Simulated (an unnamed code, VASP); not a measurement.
# Cross-check of Ta16N16F (F on TaN(001)) between VASP and the unnamed code, part 2 of 2

Wanted: the spread between two codes on one cell, functional and k mesh. The cell is taken from a series of runs on this material, whose earlier steps may have relaxed, scaled, displaced or heated it; both programs get it as it stands.

VASP 6.6.1 and the unnamed code.

So far: The starting structure; VASP: single point, PBEsol.

### 3. The unnamed code: single point, PBEsol

Level of this step: the unnamed code beside VASP: Kohn-Sham DFT, plane waves, PBEsol (unnamed code).

The unnamed code runs on its default PAW (the set named soft_2) files.

The same cell, functional, mesh and smearing now go to the unnamed code, which takes its cutoff from its data sets.

The input, input.yaml:

```yaml
crystal:
  lattice:
    - [6.194255403, 0.0, 0.0]
    - [0.0, 6.194255403, 0.0]
    - [0.0, 0.0, 24.42]
  atoms:
    - { symbol: Ta, position: [0.0, 0.0, 0.327600328] }
    - { symbol: Ta, position: [0.0, 0.5, 0.327600328] }
    - { symbol: Ta, position: [0.5, 0.0, 0.327600328] }
    - { symbol: Ta, position: [0.5, 0.5, 0.327600328] }
    - { symbol: Ta, position: [0.25, 0.25, 0.417280917] }
    - { symbol: Ta, position: [0.25, 0.75, 0.417280917] }
    - { symbol: Ta, position: [0.75, 0.25, 0.417280917] }
    - { symbol: Ta, position: [0.75, 0.75, 0.417280917] }
    - { symbol: Ta, position: [0.0044323922, 0.0044323922, 0.5132466965] }
    - { symbol: Ta, position: [0.0044323922, 0.4955676078, 0.5132466965] }
    - { symbol: Ta, position: [0.4955676078, 0.0044323922, 0.5132466965] }
    - { symbol: Ta, position: [0.4955676078, 0.4955676078, 0.5132466965] }
    - { symbol: Ta, position: [0.25, 0.25, 0.6017166255] }
    - { symbol: Ta, position: [0.25, 0.75, 0.5940749598] }
    - { symbol: Ta, position: [0.75, 0.25, 0.5940749598] }
    - { symbol: Ta, position: [0.75, 0.75, 0.5934280653] }
    - { symbol: "N", position: [0.25, 0.25, 0.327600328] }
    - { symbol: "N", position: [0.25, 0.75, 0.327600328] }
    - { symbol: "N", position: [0.75, 0.25, 0.327600328] }
    - { symbol: "N", position: [0.75, 0.75, 0.327600328] }
    - { symbol: "N", position: [0.0, 0.0, 0.417280917] }
    - { symbol: "N", position: [0.0, 0.5, 0.417280917] }
    - { symbol: "N", position: [0.5, 0.0, 0.417280917] }
    - { symbol: "N", position: [0.5, 0.5, 0.417280917] }
    - { symbol: "N", position: [0.25, 0.25, 0.50705202] }
    - { symbol: "N", position: [0.25, 0.75, 0.508245688] }
    - { symbol: "N", position: [0.75, 0.25, 0.508245688] }
    - { symbol: "N", position: [0.75, 0.75, 0.5081499192] }
    - { symbol: "N", position: [0.9969228157, 0.9969228157, 0.6054004653] }
    - { symbol: "N", position: [0.9969228157, 0.5030771843, 0.6054004653] }
    - { symbol: "N", position: [0.5030771843, 0.9969228157, 0.6054004653] }
    - { symbol: "N", position: [0.5030771843, 0.5030771843, 0.6054004653] }
    - { symbol: F, position: [0.25, 0.25, 0.6803181892] }
hamiltonian:
  xc: pbesol
  pseudopotentials: { kind: paw }
kpoints:
  mp_grid: { grid: [4, 4, 1] }
scf:
  occupations: { method: methfessel_paxton, width: 0.1 }
  n_extra_bands: 12
efield:
  axis: 3
  dipole_correction: true
  ramp_width: 0.04
output:
  forces: true
  eigenvalues: true
  write_density: true
  write_potential: true
  elf: true
  volumetric_format: npy
```

Launch:

```console
$ dft run input.yaml --threads 8 --pin off --max-ram 18432MiB --backend cpu --events-out ev --progress --plain --runs-dir out
```

Numbers of over 12 decimals in the logs are rounded to 6 here.

The log of the run:

```text
scf.n_extra_bands = 12 over 148 filled bands (N_el = 295.0): the run solves 160 bands
Engine: dft, aarch64-unknown-linux-gnu
Pseudopotentials: kind: paw
Pseudopotential: Ta, paw, valence charge 13, recommended cutoff 420 eV (normal), Ta.paw
Pseudopotential: N, paw, valence charge 5, recommended cutoff 420 eV (normal), N.paw
Pseudopotential: F, paw, valence charge 7, recommended cutoff 420 eV (normal), F.paw
Functional definition: PBEsol
  exchange = pbesol_x
  correlation = pbesol_c
Crystal: 33 atoms, lattice volume = 936.966 Å³
Basis set: ecut = 420 eV, 18357 PW (Γ), exchange–correlation on 90×90×360 points (8 copies of the dense FFT grid, shifted against one another)
Bands: 160, of which v1, the nominal top of the filled ones, is band 148 counted from 1 (147 counted from 0)
Symmetry: 8 space group operations
Space group: P4mm (ITA 99), of the structure as read, at distance tolerance 9.8e-5 Å
k-points: 6 of 16
Non-local potential: Ta, projectors of the file, l = 0: 3, l = 1: 2, l = 2: 2, l = 3: 1
Non-local potential: N, projectors of the file, l = 0: 2, l = 1: 2, l = 2: 1
Non-local potential: F, projectors of the file, l = 0: 2, l = 1: 2, l = 2: 1
PAW form: soft (Blöchl's): semilocal exchange-correlation on the pseudo side does not see the compensation charge
PAW frozen core: Ta, regenerated for the run's functional, and the local potential with it (the file was generated under x = pbe(κ = 0.804, μ = 0.219515), c = pbe(β = 0.066725))
PAW frozen core: N, regenerated for the run's functional, and the local potential with it (the file was generated under x = pbe(κ = 0.804, μ = 0.219515), c = pbe(β = 0.066725))
PAW frozen core: F, regenerated for the run's functional, and the local potential with it (the file was generated under x = pbe(κ = 0.804, μ = 0.219515), c = pbe(β = 0.066725))
PAW one-centre angular grid: Ta, 590 points (default); XC on 64 Gauss nodes
PAW one-centre angular grid: N, 110 points (default); XC on 64 Gauss nodes
PAW one-centre angular grid: F, 110 points (default); XC on 64 Gauss nodes
Initial density: superposition of atomic densities (neutral atoms: chi_scale 0, normalization atom), corrected by the library's trained network
Initial wavefunctions: pseudopotential atomic-orbital guess
Functional: x = pbesol(κ = 0.804, μ = 0.123457), c = pbesol(β = 0.046)
SCF iter   1: F=—  HF=-163787.994764 eV  |F-HF|=—  |Δ(HF+E_count)|=         —  Δρ=1.09e-2  dr2=1.70e0  ethr=1.77e-3  p=-0.148 e·Å  D=-2.86e-2 V/Å  ΔV_dip=0.70 eV  dr2_dipole=3.93e-2  V_vac-E_F(+/−)=4.40/3.70 eV  ⟨swp⟩=9.7  Hψ=5163  notcnv=0
efield: sawtooth ramp at fractional position 0.9840 (placed from the atoms, in the widest stretch of the axis that holds none; the zero of the levels goes with the place), width 0.0400; the density the first Hamiltonian is built on has a dipole p = -0.148 e·Å; the dipole correction subtracts the counter field D = -2.86e-2 V/Å, which shifts the + side's vacuum level by +0.70 eV against the − side's; the planar-averaged density in the ramp window peaks in size at 7.7e-6 e/Å³
preconditioner: auto → LDOS  [metal: Δε(μ)=0.024 eV  Ē_g=8.281 eV  σ=0.100 eV  W_gap=0.20  n_scr=156 (ndim 8)  ℏωp=15.7 eV  f_vac=0.565  D(μ)=25.83/eV (n_scr^D=156)  β→1.0]
SCF iter   2: F=—  HF=-163787.762269 eV  |F-HF|=—  |Δ(HF+E_count)|=   2.32e-1  S|Δr|=    0.00e0  Δρ=5.22e-3  dr2=2.00e-1  ethr=5.75e-4  p=-0.185 e·Å  D=-3.57e-2 V/Å  ΔV_dip=0.87 eV  dr2_dipole=4.51e-3  V_vac-E_F(+/−)=4.65/3.78 eV  ⟨swp⟩=2.3  Hψ=1778  notcnv=0  defer=13
SCF iter   3: F=—  HF=-163787.729189 eV  |F-HF|=—  |Δ(HF+E_count)|=   3.31e-2  S|Δr|=    0.00e0  Δρ=1.13e-3  dr2=1.95e-2  ethr=6.78e-5  p=-0.161 e·Å  D=-3.11e-2 V/Å  ΔV_dip=0.76 eV  dr2_dipole=1.17e-7  V_vac-E_F(+/−)=4.52/3.77 eV  ⟨swp⟩=3.3  Hψ=1791  notcnv=0  defer=13
SCF iter   4: F=—  HF=-163787.727640 eV  |F-HF|=—  |Δ(HF+E_count)|=   1.55e-3  S|Δr|=    0.00e0  Δρ=3.37e-4  dr2=2.07e-3  ethr=6.61e-6  p=-0.158 e·Å  D=-3.05e-2 V/Å  ΔV_dip=0.74 eV  dr2_dipole=6.89e-5  V_vac-E_F(+/−)=4.52/3.78 eV  ⟨swp⟩=2.5  Hψ=1534  notcnv=0  defer=13
SCF iter   5: F=—  HF=-163787.727505 eV  |F-HF|=—  |Δ(HF+E_count)|=   1.35e-4  S|Δr|=    0.00e0  Δρ=1.07e-4  dr2=4.85e-4  ethr=7.02e-7  p=-0.155 e·Å  D=-3.00e-2 V/Å  ΔV_dip=0.73 eV  dr2_dipole=2.07e-4  V_vac-E_F(+/−)=4.51/3.78 eV  ⟨swp⟩=2.7  Hψ=1461  notcnv=0  defer=13
SCF iter   6: F=—  HF=-163787.727528 eV  |F-HF|=—  |Δ(HF+E_count)|=   2.26e-5  S|Δr|=    0.00e0  Δρ=5.59e-5  dr2=2.03e-4  ethr=1.64e-7  p=-0.154 e·Å  D=-2.98e-2 V/Å  ΔV_dip=0.73 eV  dr2_dipole=8.06e-5  V_vac-E_F(+/−)=4.51/3.79 eV  ⟨swp⟩=2.2  Hψ=1410  notcnv=0  defer=13
[...]
E_xc         = -4505.218864
  E_vxc        = -4581.979316  (∫ρ·V_xc dr)
  E_paw        = -134514.304501  (= ΣΔE_a)
  E_vpaw       = -2217.728671  (= ΣTr[D̂ρ^β])
  E_aug_tail   = 0.005562  (compensation charges beyond the density's cutoff)
  E_efield     = 0.002247  (sawtooth field / dipole correction)
  E_vefield    = -7.431031  (∫n·V_field dr)
  E_ewald      = 141167.647398
  E_core_change = 3.910367  (= ΣΔE_core)
  E_smearing   = -0.013546  (= −TS)
  E_closure    = -0.000000  (closes the sum)
  Σ components = -163787.727876   (vs F -163787.727876, Δ=0.00e0)
--- Forces (eV/Å), atoms counted from 1 ---
  atom   1  Ta     0.07759261     0.07759261     2.08121360
  atom   2  Ta     0.07759261    -0.07759261     2.08121360
  atom   3  Ta    -0.07759261     0.07759261     2.08121360
  atom   4  Ta    -0.07759261    -0.07759261     2.08121360
  atom   5  Ta     0.00000000     0.00000000    -0.96369111
  atom   6  Ta     0.00000000     0.00000000    -1.13343557
  atom   7  Ta     0.00000000     0.00000000    -1.13343557
  atom   8  Ta     0.00000000     0.00000000    -0.69806190
  atom   9  Ta     0.00201427     0.00201427     0.00151408
  atom  10  Ta     0.00201427    -0.00201427     0.00151408
  atom  11  Ta    -0.00201427     0.00201427     0.00151408
  atom  12  Ta    -0.00201427    -0.00201427     0.00151408
  atom  13  Ta     0.00000000     0.00000000     0.15947032
  atom  14  Ta     0.00000000     0.00000000    -0.04405694
  atom  15  Ta     0.00000000     0.00000000    -0.04405694
  atom  16  Ta    -0.00000000     0.00000000    -0.06279638
  atom  17  N     -0.00000000     0.00000000    -1.38458979
  atom  18  N      0.00000000     0.00000000    -1.25481007
  atom  19  N      0.00000000     0.00000000    -1.25481007
  atom  20  N     -0.00000000     0.00000000    -1.28471544
  atom  21  N     -0.02648367    -0.02648367     0.23887756
  atom  22  N     -0.02648367     0.02648367     0.23887756
  atom  23  N      0.02648367    -0.02648367     0.23887756
  atom  24  N      0.02648367     0.02648367     0.23887756
  atom  25  N      0.00000000     0.00000000     0.00751417
  atom  26  N      0.00000000     0.00000000     0.01547536
  atom  27  N     -0.00000000     0.00000000     0.01547536
  atom  28  N      0.00000000     0.00000000     0.01922221
  atom  29  N      0.00439861     0.00439861    -0.02381669
  atom  30  N      0.00439861    -0.00439861    -0.02381669
  atom  31  N     -0.00439861     0.00439861    -0.02381669
  atom  32  N     -0.00439861    -0.00439861    -0.02381669
  atom  33  F     -0.00000000     0.00000000    -0.14964820
  max |Σ_I F_I| component: 2.04e-4 eV/Å
--- Band table (eV; the first three rows and the last of 6) ---
  k-point 0: bands = [... 144 lower, 5.4748, 5.4748, 5.5920, 5.6679, 5.6679, 5.8297, 6.0492, 6.2116, ... 8 higher]
  k-point 1: bands = [... 144 lower, 4.7231, 4.9438, 5.3142, 5.3520, 5.5425, 5.5663, 5.6274, 5.6306, ... 8 higher]
  k-point 2: bands = [... 144 lower, 4.3930, 4.4605, 4.5676, 4.6383, 4.6760, 4.7012, 5.0846, 5.1776, ... 8 higher]
  k-point 5: bands = [... 144 lower, 5.3694, 5.3694, 5.3805, 5.5095, 5.7417, 5.7639, 5.7639, 5.8089, ... 8 higher]
```

It took 52 s on 8 threads of Arm Neoverse N1, shared host; peak memory 3.5 GiB.

### 4. Comparison

Known differences besides the potentials themselves: the data sets hold 295 valence electrons in the unnamed code (default PAW (the set named soft_2) files) and 263 in VASP; the cutoff is 420 eV in the unnamed code and 520 eV in VASP (PREC = Accurate, projectors in real space); the unnamed code makes its cores anew for this functional, VASP keeps those of its PBE data sets. Total energies have different zeros and are not compared.

Compared:

```tsv
quantity	unnamed code	VASP	difference
work function, lower of the two faces (eV)	3.79	3.79	0.00
work function, higher of the two faces (eV)	4.51	4.53	-0.03
```

Forces on 10 of the 33 atoms, those with the largest forces and the largest differences (eV/Å; atoms numbered as in POSCAR):

```tsv
atom	unnamed code x, y, z	VASP x, y, z
Ta1	0.078, 0.078, 2.081	0.077, 0.077, 2.044
Ta2	0.078, -0.078, 2.081	0.077, -0.077, 2.044
Ta3	-0.078, 0.078, 2.081	-0.077, 0.077, 2.044
Ta4	-0.078, -0.078, 2.081	-0.077, -0.077, 2.044
Ta13	0.000, 0.000, 0.159	0.000, 0.000, 0.009
Ta16	0.000, 0.000, -0.063	0.000, 0.000, -0.009
N17	0.000, 0.000, -1.385	0.000, 0.000, -1.407
N19	0.000, 0.000, -1.255	0.000, 0.000, -1.275
N20	0.000, 0.000, -1.285	0.000, 0.000, -1.305
F33	0.000, 0.000, -0.150	0.000, 0.000, 0.032
```

The forces differ by 27 meV/Å r.m.s., which is 5.1 % of the r.m.s. force of 0.53 eV/Å (both taken over all components).

### 5. What the set-up changes

Further runs change the set-up of one program: the unnamed code's method, potentials or start, or VASP's data sets, cutoff or form of LDA. The table gives the unnamed code less VASP for each quantity, since a change that brings one quantity closer may part another.

```tsv
run	r.m.s. force difference (meV/Å)	work function, lower of the two faces (eV)	work function, higher of the two faces (eV)
as above	27	-0.0016	-0.025
VASP with the data sets Ta_sv_GW, N_GW and F_GW and a cutoff of 790 eV	12	0.0063	-0.0063
VASP with the data sets Ta_pv, N_h and F_h and a cutoff of 1240 eV	19	-0.0026	-0.011
```

### 6. Results

| Property | Result |
| --- | --- |
| r.m.s. force difference (single point, PBEsol) | 5.1 % of the r.m.s. force |

What this shows: The r.m.s. force difference is 5.1 % of the r.m.s. force (single point, PBEsol), beyond the 3 % picked in this series as the mark of a large difference. Single point, PBEsol, VASP with the data sets Ta_sv_GW, N_GW and F_GW and a cutoff of 790 eV: r.m.s. force difference goes from 27 to 12 meV/Å; the difference in work function, lower of the two faces goes from -0.0016 to 0.0063 eV; the difference in work function, higher of the two faces goes from -0.025 to -0.0063 eV. Single point, PBEsol, VASP with the data sets Ta_pv, N_h and F_h and a cutoff of 1240 eV: r.m.s. force difference goes from 27 to 19 meV/Å; the difference in work function, lower of the two faces goes from -0.0016 to -0.0026 eV; the difference in work function, higher of the two faces goes from -0.025 to -0.011 eV. Such differences can come from data sets, numerical settings and the points named under the comparisons, not from the functional's error against experiment.

### A check: projectors in real space

This part doesn't show the input or log of the run discussed here.

The input of VASP's single point of Ta16N16F at PBEsol with ENCUT = 1240 has LREAL = Auto at a cutoff of 1240 eV. Projectors in real space are an approximation, made from tables in the data sets that end at a certain wave vector. This cutoff goes past that end. A repeat of the run shows the one line in which VASP says so:

```text
WARNING: PSMAXN for non-local potential too small
```

The rerun applies the projectors in reciprocal space. Changes to INCAR:

```diff
-LREAL = Auto
+LREAL = .FALSE.
```

The runs side by side:

| run | LREAL | largest force (eV/Å) | work function, lower face (eV) |
| --- | --- | --- | --- |
| first run | Auto | 2.051 | 3.793 |
| rerun | off | 2.052 | 3.792 |

The rerun's log has the line on PSMAXN too, since the cutoff is the same. The first run was on 8 MPI ranks of AMD EPYC 7R43 (Zen 3), shared host. The rerun used another build of VASP 6.6.1, on 8 MPI ranks of AMD EPYC (Zen 3) in a virtual machine, shared host.

The largest force goes from 2.051 to 2.052 eV/Å (0.0 %) and the work function at the lower face goes from 3.793 to 3.792 eV (0.0 %). Single force components change by up to 0.034 eV/Å. The other numbers above are still those of the first settings.

Beside the unnamed code, whose run is unchanged (differences are the unnamed code less VASP):

| quantity | unnamed code | VASP, first | VASP, rerun | difference, first | difference, rerun |
| --- | --- | --- | --- | --- | --- |
| work function, lower face (eV) | 3.790 | 3.793 | 3.792 | -0.003 | -0.002 |

The r.m.s. difference from the unnamed code's forces goes from 19 to 20 meV/Å.

[Lines on the potential files, build, host, timing and source positions are cut from VASP's logs without a mark.]

[Logs are printed without paths, hosts, clocks, repeated set-up lines and the standing remarks that a program may print on its own settings, such as how far it seeks lower states.]

[Hosts, paths, dates, database ids (printed as entryN), source tags and the programs' standing remarks are cut or masked in the printed files.]
